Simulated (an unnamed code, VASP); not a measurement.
# SnTe2 in two plane-wave programs, part 2 of 2

Aim: how closely do two programs agree when they are given the same cell, functional and k mesh? The cell is taken from a series of runs on this material, whose earlier steps may have relaxed, scaled, displaced or heated it; both programs get it as it stands.

VASP 6.6.1 and the unnamed code.

So far: The structure; VASP: zone-centre phonons, PBE, pair 1.

**3. The unnamed code: zone-centre phonons, PBE, pair 1**

Level of this step: the unnamed code beside VASP: Kohn-Sham DFT, plane waves, PBE (unnamed code).

The unnamed code runs on its PAW soft_1 files.

The same cell, functional, mesh and smearing now go to the unnamed code, which takes its cutoff from its data sets.

The input, input.yaml:

```yaml
crystal:
  lattice:
    - [3.8021824467, 0.0, 0.0]
    - [-1.9010912234, 3.194002991, 0.0]
    - [0.0, 0.0, 32.41096548]
  atoms:
    - { symbol: Sn, position: [0.3293643047, 0.6587286093, 0.3085375537] }
    - { symbol: Te, position: [0.668651181, 0.3373023619, 0.3754891936] }
    - { symbol: Te, position: [0.668651181, 0.3373023619, 0.2415859138] }
  periodic: [true, true, false]
kpoints:
  mp_grid: { grid: [12, 12, 1] }
hamiltonian:
  xc: pbe
  pseudopotentials: { kind: paw, paw: { folder: soft_1 } }
scf:
  occupations: { method: methfessel_paxton, width: 0.2 }
output:
  eigenvalues: true
phonons:
  method: dfpt
```

Started as:

```bash
$ dft run input.yaml --threads 4 --pin off --max-ram 16384MiB --backend cpu --events-out ev --progress --plain --runs-dir out
```

Numbers of over 12 decimals in the logs are rounded to 6 here.

What it wrote:

```text
Warning: crystal.symmetry: narrowed to the stabiliser of the run's FFT grids — unitary ops 4 → 2. A phonons.method: dfpt run fills in the rows of the dynamical matrix that it does not solve by its symmetry operations, which is exact only for operations that map its FFT grids onto themselves: filled in by any other, the frequencies could depend on the order in which like atoms are typed, or, by more than the grids' own error, on where the crystal sits among the grids' points. Excluded: 2 operations. The run can therefore solve more perturbations, solve them on more k-points, or both, and cost more. [rest of the remark cut]
Engine: dft, aarch64-unknown-linux-gnu
Pseudopotentials: kind: paw
Pseudopotential: Sn, paw, valence charge 14, recommended cutoff 420 eV (normal), soft_1/Sn.paw
Pseudopotential: Te, paw, valence charge 16, recommended cutoff 420 eV (normal), soft_1/Te.paw
Functional definition: PBE
  parameter kappa = 0.804
  parameter beta = 0.066725
  exchange = pbe_x(kappa = kappa, mu = beta*pi^2/3)
  correlation = pbe_c(beta = beta)
Crystal: 3 atoms, lattice volume = 393.605 Å³
Basis set: ecut = 420 eV, 7721 PW (Γ), exchange–correlation on 54×54×450 points (8 copies of the dense FFT grid, shifted against one another)
Bands: 28, of which v1, the nominal top of the filled ones, is band 23 counted from 1 (22 counted from 0)
Symmetry: 4 space group operations
k-points: 43 of 144 (irreducible under 2 space group operations, time reversal used)
Non-local potential: Sn, projectors of the file, l = 0: 2, l = 1: 2, l = 2: 2, l = 3: 1
Non-local potential: Te, projectors of the file, l = 0: 2, l = 1: 2, l = 2: 2, l = 3: 1
PAW form: soft (Blöchl's): semilocal exchange-correlation on the pseudo side does not see the compensation charge
PAW one-centre angular grid: Sn, 590 points (default); XC on 64 Gauss nodes
PAW one-centre angular grid: Te, 590 points (default); XC on 64 Gauss nodes
Initial density: superposition of atomic densities (neutral atoms: chi_scale 0, normalization atom)
Initial wavefunctions: pseudopotential atomic-orbital guess
Functional: x = pbe(κ = 0.804, μ = 0.219515), c = pbe(β = 0.066725)
iter 1 solved again at ethr=4.45e-4 eV; its pass at ethr=3.10e-3 eV (dr2=2.05e-1 eV) is discarded
SCF iter   1: F=—  HF=-19984.111000 eV  |F-HF|=—  |Δ(HF+E_count)|=         —  Δρ=6.00e-3  dr2=2.14e-1  ethr=4.45e-4  ⟨swp⟩=2.0  Hψ=10246  notcnv=0
preconditioner: auto → LDOS  [metal: Δε(μ)=0.037 eV  Ē_g=8.130 eV  σ=0.200 eV  W_gap=0.15  n_scr=18 (ndim 8)  ℏωp=7.5 eV  f_vac=0.733  D(μ)=1.29/eV (n_scr^D=6)  β→1.0]
SCF iter   2: F=—  HF=-19984.072634 eV  |F-HF|=—  |Δ(HF+E_count)|=   3.84e-2  S|Δr|=    0.00e0  Δρ=2.65e-3  dr2=4.67e-2  ethr=4.45e-4  ⟨swp⟩=4.1  Hψ=3205  notcnv=0
SCF iter   3: F=—  HF=-19984.063619 eV  |F-HF|=—  |Δ(HF+E_count)|=   9.02e-3  S|Δr|=    0.00e0  Δρ=1.23e-3  dr2=1.41e-2  ethr=1.02e-4  ⟨swp⟩=2.7  Hψ=2577  notcnv=0  defer=2
SCF iter   4: F=—  HF=-19984.060449 eV  |F-HF|=—  |Δ(HF+E_count)|=   3.17e-3  S|Δr|=    0.00e0  Δρ=3.39e-4  dr2=4.91e-4  ethr=3.07e-5  ⟨swp⟩=4.0  Hψ=2661  notcnv=0  defer=2
SCF iter   5: F=—  HF=-19984.060274 eV  |F-HF|=—  |Δ(HF+E_count)|=   1.76e-4  S|Δr|=    0.00e0  Δρ=7.63e-5  dr2=6.53e-5  ethr=1.07e-6  ⟨swp⟩=3.5  Hψ=2923  notcnv=0  defer=2
SCF iter   6: F=—  HF=-19984.060276 eV  |F-HF|=—  |Δ(HF+E_count)|=   2.23e-6  S|Δr|=    0.00e0  Δρ=1.36e-5  dr2=1.03e-6  ethr=1.42e-7  ⟨swp⟩=3.2  Hψ=2123  notcnv=0  defer=2
SCF iter   7: F=—  HF=-19984.060269 eV  |F-HF|=—  |Δ(HF+E_count)|=   6.47e-6  S|Δr|=    0.00e0  Δρ=3.15e-6  dr2=3.55e-8  ethr=2.24e-9  ⟨swp⟩=3.2  Hψ=2574  notcnv=0  defer=2
SCF iter   8: F=—  HF=-19984.060269 eV  |F-HF|=—  |Δ(HF+E_count)|=   6.80e-9  S|Δr|=    0.00e0  Δρ=8.69e-7  dr2=2.54e-9  ethr=7.72e-11  ⟨swp⟩=4.0  Hψ=3028  notcnv=0  defer=2
SCF iter   9: F=—  HF=-19984.060269 eV  |F-HF|=—  |Δ(HF+E_count)|=   4.02e-9  S|Δr|=    0.00e0  Δρ=1.92e-7  dr2=1.34e-10  ethr=5.53e-12  ⟨swp⟩=3.5  Hψ=2763  notcnv=0  defer=2
SCF iter  10: F=-19984.060269 eV  HF=-19984.060269 eV  |F-HF|=4.47e-10  |Δ(HF+E_count)|=  6.37e-10  S|Δr|=    0.00e0  Δρ=4.59e-8  dr2=5.72e-12  ethr=1.00e-12  ⟨swp⟩=16.7  Hψ=9468  notcnv=0
SCF 1 converged in 10 iterations: F = -19984.060269 eV  dr2 = 5.72e-12
  greatest PAW one-centre occupation: 0.998 electrons in one spin orbital (limit 2), on the Te atom at site 1 (counted from 0), in its partial waves of l = 2
DFPT response loops at Γ: preconditioner auto → none (partly filled bands, converged f_vac=0.736); β = 0.50; Broyden in place of MSR1
SCF converged after 10 iterations
Stability not checked: this state was not tested for a lower state beside it, because cold or Methfessel-Paxton smearing, or corrected tetrahedra, fill the levels in a way that the test cannot read (fill_not_monotonic; see scf.lower_state_search)
Free energy (F): -19984.060269 eV
Harris-Foulkes:  -19984.060269 eV  (|F-HF|=4.47e-10)
Internal energy: -19984.065726 eV  (E = F + TS)
E sigma→0 (E₀):  -19984.061633 eV
Entropy (-TS):   0.005456 eV (1.819 meV/atom)
Fermi energy:    -4.903055 eV
--- Per-component energies (eV) ---
  E_band       = -1247.694414
  E_kinetic    = 509.792404
  E_local      = -97820.569063  (includes V_loc(G=0)·N_el)
  E_nonlocal   = 275.124502
  E_hartree    = 48590.374034
  E_xc         = -369.959612
  E_vxc        = -282.742286  (∫ρ·V_xc dr)
  E_paw        = -13708.752061  (= ΣΔE_a)
  E_vpaw       = -1110.048661  (= ΣTr[D̂ρ^β])
  E_aug_tail   = 0.000467  (compensation charges beyond the density's cutoff)
  E_ewald      = 42539.923603
  E_smearing   = 0.005456  (= −TS)
  E_closure    = -0.000000  (closes the sum)
  Σ components = -19984.060269   (vs F -19984.060269, Δ=0.00e0)
--- Band table (eV; the first three rows and the last of 43) ---
  k-point 0: bands = [... 19 lower, -4.4220, -4.2462, -3.9745, -3.7607, -3.5590, -0.9830 (-0.9833°), -0.6623 (-0.6623°), -0.4933, ... 1 higher]
  k-point 1: bands = [... 19 lower, -5.0262, -4.4510, -4.1834, -3.9061, -3.8877, -1.0553 (-1.0553°), -0.7702 (-0.7708°), -0.5784, ... 1 higher]
  k-point 2: bands = [... 19 lower, -6.2370, -5.4059, -4.9158, -4.2015, -3.9289, -1.9836, -0.5331 (-0.5331°), -0.4643, ... 1 higher]
  k-point 42: bands = [... 19 lower, -8.2103, -8.0420, -6.7225, -5.9695, -5.1862, -3.3304, -1.1948, -0.9765, ... 1 higher]
  ° read free of the cell's end (the report's vacuum.weakly_bound_levels)
--- Phonons (Γ-DFPT): 9 representative perturbations + reference, on 43 of 144 k-points (Σ response iterations 34) ---
  ASR residual: 2.046e-4 → 0.000e0 eV/Å²; symmetrization residual: 3.824e-5 eV/Å²
  The last average, over the group as it would stand without the narrowing to the FFT grids, took up to 6.082e-6 eV/Å² of the zone centre's force constants
  ASR residual per site (eV/Å²): 2.05e-4 1.05e-4 1.17e-4
  Γ frequencies (cm⁻¹): 0.00 0.00 0.00 54.96 57.41 86.09 88.25 103.03 111.65
  non-analytic LO–TO correction: not included (Born effective charges unavailable; polar crystals: no LO–TO splitting at Γ)
```

The job ended after 2.3 min (4 threads of Arm Neoverse V1, shared host; peak memory 1.9 GiB).

**4. Comparison**

Known differences besides the potentials themselves: the unnamed code cuts the interaction across the vacuum, VASP repeats the sheet with a dipole correction (LDIPOL); the data sets hold 46 valence electrons in the unnamed code (on its PAW soft_1 files) and 26 in VASP; the cutoff is 420 eV in the unnamed code and 500 eV in VASP. Total energies have different zeros and are not compared.

Both answers:

```tsv
quantity	unnamed code	VASP	difference
frequency 1 of the sorted lists (cm⁻¹)	0.0	-52.0	+52.0
```

That frequency is where the two lists differ most. Here are all the zone-centre modes by rising frequency (cm⁻¹; imaginary ones negative). Three are rigid translations and should lie at zero:

```tsv
program	modes
unnamed code	0.0, 0.0, 0.0, 55.0, 57.4, 86.1, 88.2, 103.0, 111.7
VASP	-52.0, -0.6, -0.4, 55.1, 57.6, 87.0, 89.3, 103.6, 105.7
```

Not compared: the zone-centre modes one by one (VASP has an acoustic mode far from zero). Where the cell holds vacuum, a pressure given here is an average over it and none of the material.

**5. VASP: zone-centre phonons, PBE, pair 2**

Second derivatives magnify differences that forces hide, and they need a tight electronic threshold.

The input, INCAR:

```
SYSTEM = SnTe2
PREC = Accurate
ENCUT = 500
EDIFF = 1E-08
NELM = 120
ISMEAR = 1
SIGMA = 0.2
LREAL = .FALSE.
ALGO = Normal
GGA = PE
NBANDS = 19
LORBIT = 11
LWAVE = .FALSE.
LCHARG = .FALSE.
ISIF = 2
LDIPOL = .TRUE.
IDIPOL = 3
DIPOL = 0.5 0.5 0.309
LVHAR = .TRUE.
IBRION = 8
LASPH = .TRUE.
GGA_COMPAT = .FALSE.
NELMDL = -8
KPAR = 2
```

The input, POSCAR:

```
SnTe2
1.0
    3.7641606223      0.0000000000      0.0000000000
   -1.8820803111      3.2598587228      0.0000000000
    0.0000000000      0.0000000000     32.4109654800
Sn Te
1 2
Direct
    0.3333333333      0.6666666667      0.3085375537
    0.6666666666      0.3333333334      0.3753233458
    0.6666666666      0.3333333334      0.2417517616
```

The input, KPOINTS:

```
Automatic mesh
0
Gamma
12 12 1
0 0 0
```

PAW data sets: Sn_d and Te (PBE family, release 64).

Started as:

```bash
$ mpirun -np 2 vasp_std
```

What it wrote:

```text
[... set-up lines as in an earlier step ...]
 entering main loop
       N       E                     dE             d eps       ncg     rms          rms(c)
DAV:   1     0.157551420468E+03    0.15755E+03   -0.99996E+03   874   0.976E+02
DAV:   2     0.492740403617E+01   -0.15262E+03   -0.14860E+03   958   0.207E+02
DAV:   3    -0.930697991786E+01   -0.14234E+02   -0.14171E+02   890   0.754E+01
DAV:   4    -0.983506366658E+01   -0.52808E+00   -0.52740E+00  1082   0.163E+01
[...]
DAV:  27    -0.979477324983E+01   -0.15237E-07    0.13066E-09   673   0.386E-05    0.489E-05
DAV:  28    -0.979477327969E+01   -0.29863E-07    0.12592E-09   539   0.455E-05    0.136E-05
DAV:  29    -0.979477328585E+01   -0.61568E-08    0.13164E-09   596   0.333E-05
   1 F= -.97947733E+01 E0= -.97955793E+01  d E =0.241801E-02
 Linear response reoptimize wavefunctions to high precision
DAV:   1    -0.979477329014E+01   -0.42896E-08    0.13550E-09   557   0.188E-05
DAV:   2    -0.979477329015E+01   -0.10914E-10    0.13455E-09   511   0.794E-06
[...]
RMM:  10    -0.395731130836E-01   -0.79345E-07    0.34672E-08  5951   0.430E-05    0.569E-06
RMM:  11    -0.395730895122E-01    0.23571E-07    0.40577E-08  6271   0.151E-05    0.278E-06
RMM:  12    -0.395730848721E-01    0.46401E-08   -0.67522E-09  5928   0.595E-06    0.694E-07
 first order change of Fermi-energy   0.13879E-04
 force on displaced ion       2 direction 1 :  -1.253  -0.002  -0.001
 Linear response progress:
  Degree of freedom:   4/  4
       N       E                     dE             d eps       ncg     rms          rms(c)
RMM:   1    -0.114202518585E+00   -0.11420E+00   -0.24339E-02  1748   0.148E+00
RMM:   2    -0.851125539743E-01    0.29090E-01   -0.13753E-02  1474   0.566E-01    0.361E-01
RMM:   3    -0.119731923886E+00   -0.34619E-01   -0.18810E-02  1434   0.514E-01    0.739E-01
RMM:   4    -0.730850958470E-01    0.46647E-01   -0.73999E-03  1386   0.321E-01    0.639E-02
[...]
RMM:  21    -0.733073939958E-01    0.15028E-06   -0.15345E-08  1433   0.162E-05    0.137E-05
RMM:  22    -0.733073801779E-01    0.13818E-07    0.47356E-09  1375   0.770E-06    0.140E-06
RMM:  23    -0.733073756241E-01    0.45537E-08    0.51813E-09  1358   0.519E-06    0.133E-06
 first order change of Fermi-energy   0.58262E+00
 force on displaced ion       2 direction 3 :  -0.000   0.000  -4.467
 Linear response finished
```

OUTCAR, selected parts (step 5):

```text
  Total        0.4376234      0.4376234      0.0092998      0.0000000      0.0000000      0.0000000
  in kB        1.7629995      1.7629995      0.0374648      0.0000000      0.0000000      0.0000000
  external PRESSURE =       1.1878213 kB  Pullay stress =       0.0000000 kB

 POSITION                                       TOTAL-FORCE (eV/Angst)
 -----------------------------------------------------------------------------------
     -0.00000      2.17324     10.00000         0.000000      0.000000      0.000000
      1.88208      1.08662     12.16459        -0.000000      0.000000      0.005087
      1.88208      1.08662      7.83541        -0.000000      0.000000     -0.005087
 -----------------------------------------------------------------------------------
    total drift:                                0.000001     -0.000000      0.000082

[... 2 further parts left out ...]
```

**6. The unnamed code: zone-centre phonons, PBE, pair 2**

The same cell, functional, mesh and smearing now go to the unnamed code, which takes its cutoff from its data sets.

The cell is taken from a series of runs on this material, whose earlier steps may have relaxed, scaled, displaced or heated it; both programs get it as it stands.

input.yaml, the sections that differ from step 3:

```yaml
crystal:
  lattice:
    - [3.7641606223, 0.0, 0.0]
    - [-1.8820803111, 3.2598587228, 0.0]
    - [0.0, 0.0, 32.41096548]
  atoms:
    - { symbol: Sn, position: [0.3333333333, 0.6666666667, 0.3085375537] }
    - { symbol: Te, position: [0.6666666667, 0.3333333333, 0.3753233458] }
    - { symbol: Te, position: [0.6666666667, 0.3333333333, 0.2417517616] }
  periodic: [true, true, false]
# kpoints, hamiltonian, scf, output, phonons: as in step 3
```

Started as:

```bash
$ dft run input.yaml --threads 4 --pin off --max-ram 16384MiB --backend cpu --events-out ev --progress --plain --runs-dir out
```

What it wrote:

```text
[...]
Crystal: 3 atoms, lattice volume = 397.703 Å³
Basis set: ecut = 420 eV, 7813 PW (Γ), exchange–correlation on 54×54×450 points (8 copies of the dense FFT grid, shifted against one another)
Bands: 28, of which v1, the nominal top of the filled ones, is band 23 counted from 1 (22 counted from 0)
Symmetry: 12 space group operations
[...]
k-point 42: bands = [... 19 lower, -8.2129, -8.0960, -6.7121, -5.9410, -5.2144, -3.3485, -1.2116, -1.0242, ... 1 higher]
  ° read free of the cell's end (the report's vacuum.weakly_bound_levels)
[...]
ASR residual: 1.503e-4 → 0.000e0 eV/Å²; symmetrization residual: 7.144e-5 eV/Å²
[...]
ASR residual per site (eV/Å²): 1.50e-4 3.55e-5 5.23e-5
  Γ frequencies (cm⁻¹): 0.00 0.00 0.00 54.63 54.63 85.66 85.66 105.81 111.24
[...]
[key lines of the parts left out:]
SCF converged after 10 iterations
Free energy (F): -19984.064010 eV
Fermi energy:    -4.951032 eV
```

Elapsed: 99 s, on 4 threads of Arm Neoverse V1, shared host; peak memory 1.9 GiB.

**7. Differences**

What differs besides the data sets and the points named for the pairs above, as far as they apply: the data sets hold 46 valence electrons in the unnamed code (on its PAW soft_1 files) and 26 in VASP. Total energies have different zeros and are not compared.

Compared:

```tsv
quantity	unnamed code	VASP	difference
frequency 1 of the sorted lists (cm⁻¹)	0.0	-58.7	+58.7
```

That frequency is where the two lists differ most. Here are all the zone-centre modes by rising frequency (cm⁻¹; imaginary ones negative). Three are rigid translations and should lie at zero:

```tsv
program	modes
unnamed code	0.0, 0.0, 0.0, 54.6, 54.6, 85.7, 85.7, 105.8, 111.2
VASP	-58.7, -0.5, -0.5, 54.7, 54.7, 86.6, 86.6, 101.6, 106.3
```

Not compared: the zone-centre modes one by one (VASP has an acoustic mode far from zero). Where the cell holds vacuum, a pressure given here is an average over it and none of the material.

**8. Summary of results**

* difference in frequency 1 of the sorted lists (zone-centre phonons, PBE, pair 1): 52 cm⁻¹
* difference in frequency 1 of the sorted lists (zone-centre phonons, PBE, pair 2): 59 cm⁻¹

In words: The difference in frequency 1 of the sorted lists is 52 cm⁻¹ (zone-centre phonons, PBE, pair 1). The data sets hold unlike numbers of valence electrons (46 in the unnamed code and 26 in VASP), so part of the differences may come from the potentials. What causes the difference of the zone-centre phonons, PBE, pair 1 pair stays open here. What causes the difference of the zone-centre phonons, PBE, pair 2 pair stays open here. 1 further pair of this series is not shown here. Such differences can come from data sets, numerical settings and the points named under the comparisons, not from the functional's error against experiment.

**Rerun: the dipole correction in a response run**

The input of VASP's phonon run in step 5 combines linear response (IBRION = 8) with the dipole correction (LDIPOL). VASP doesn't warn of that, but in this version the combination can spoil the modes that move atoms along the normal. The modes show it: a free slab can be moved in any direction at no cost, so three of them must be zero, yet only two lie within 10 cm⁻¹ of zero.

The rerun leaves the dipole correction out. Changes to INCAR:

```diff
-LDIPOL = .TRUE.
-IDIPOL = 3
-DIPOL = 0.5 0.5 0.309
-LVHAR = .TRUE.
-KPAR = 2
+KPAR = 4
```

KPAR shares the k points among the ranks. The runs side by side:

| run | LDIPOL |
| --- | --- |
| first run | on |
| rerun | off |
| finite displacements | on |

The modes in cm⁻¹, with imaginary ones negative and each column sorted, so that a row need not be the same vibration throughout:

| no. | first run | rerun | finite displacements | unnamed code, unchanged |
| --- | --- | --- | --- | --- |
| 1 | -58.7 | -0.5 | -0.3 | 0.0 |
| 2 | -0.5 | -0.5 | -0.3 | 0.0 |
| 3 | -0.5 | -0.3 | -0.3 | 0.0 |
| 4 | 54.7 | 54.7 | 54.7 | 54.6 |
| 5 | 54.7 | 54.7 | 54.7 | 54.6 |
| 6 | 86.6 | 86.6 | 86.3 | 85.7 |
| 7 | 86.6 | 86.6 | 86.3 | 85.7 |
| 8 | 101.6 | 106.3 | 106.2 | 105.8 |
| 9 | 106.3 | 112.0 | 112.2 | 111.2 |

Finite displacements (IBRION = 6) are an independent check, and do work with the dipole correction. Row by row, the rerun and that check differ by at most 0.3 cm⁻¹. The first run was on 2 MPI ranks of Intel Xeon 6975P-C (Granite Rapids), shared host. The new runs used another build of VASP 6.6.1, on 4 MPI ranks of AMD EPYC (Zen 3) in a virtual machine, shared host.

Other runs of this study shared this setting, and were rerun too (modes are numbered from the lowest):

| run | quantity | first | rerun |
| --- | --- | --- | --- |
| PBE phonon run, first cell vector 3.802 Å | mode 1 (cm⁻¹) | -52.0 | -0.6 |
|  | mode 9 (cm⁻¹) | 105.7 | 112.8 |

Row by row, the first run and the rerun differ most at no. 1 (-58.7 against -0.5 cm⁻¹) and no. 9 (106.3 against 112.0 cm⁻¹). Row by row, the rerun and the unnamed code differ by at most 1.0 cm⁻¹. These values supersede the first ones. Other numbers and conclusions above still rest on the first settings, and may be off too.

[Lines on the potential files, build, host, timing and source positions are cut from VASP's logs without a mark.]

[Logs are printed without paths, hosts, clocks, repeated set-up lines and the standing remarks that a program may print on its own settings, such as how far it seeks lower states.]

[Hosts, paths, dates, database ids (printed as entryN), source tags and the programs' standing remarks are cut or masked in the printed files.]

[VASP runs that did not converge can be left out without a line of their own.]
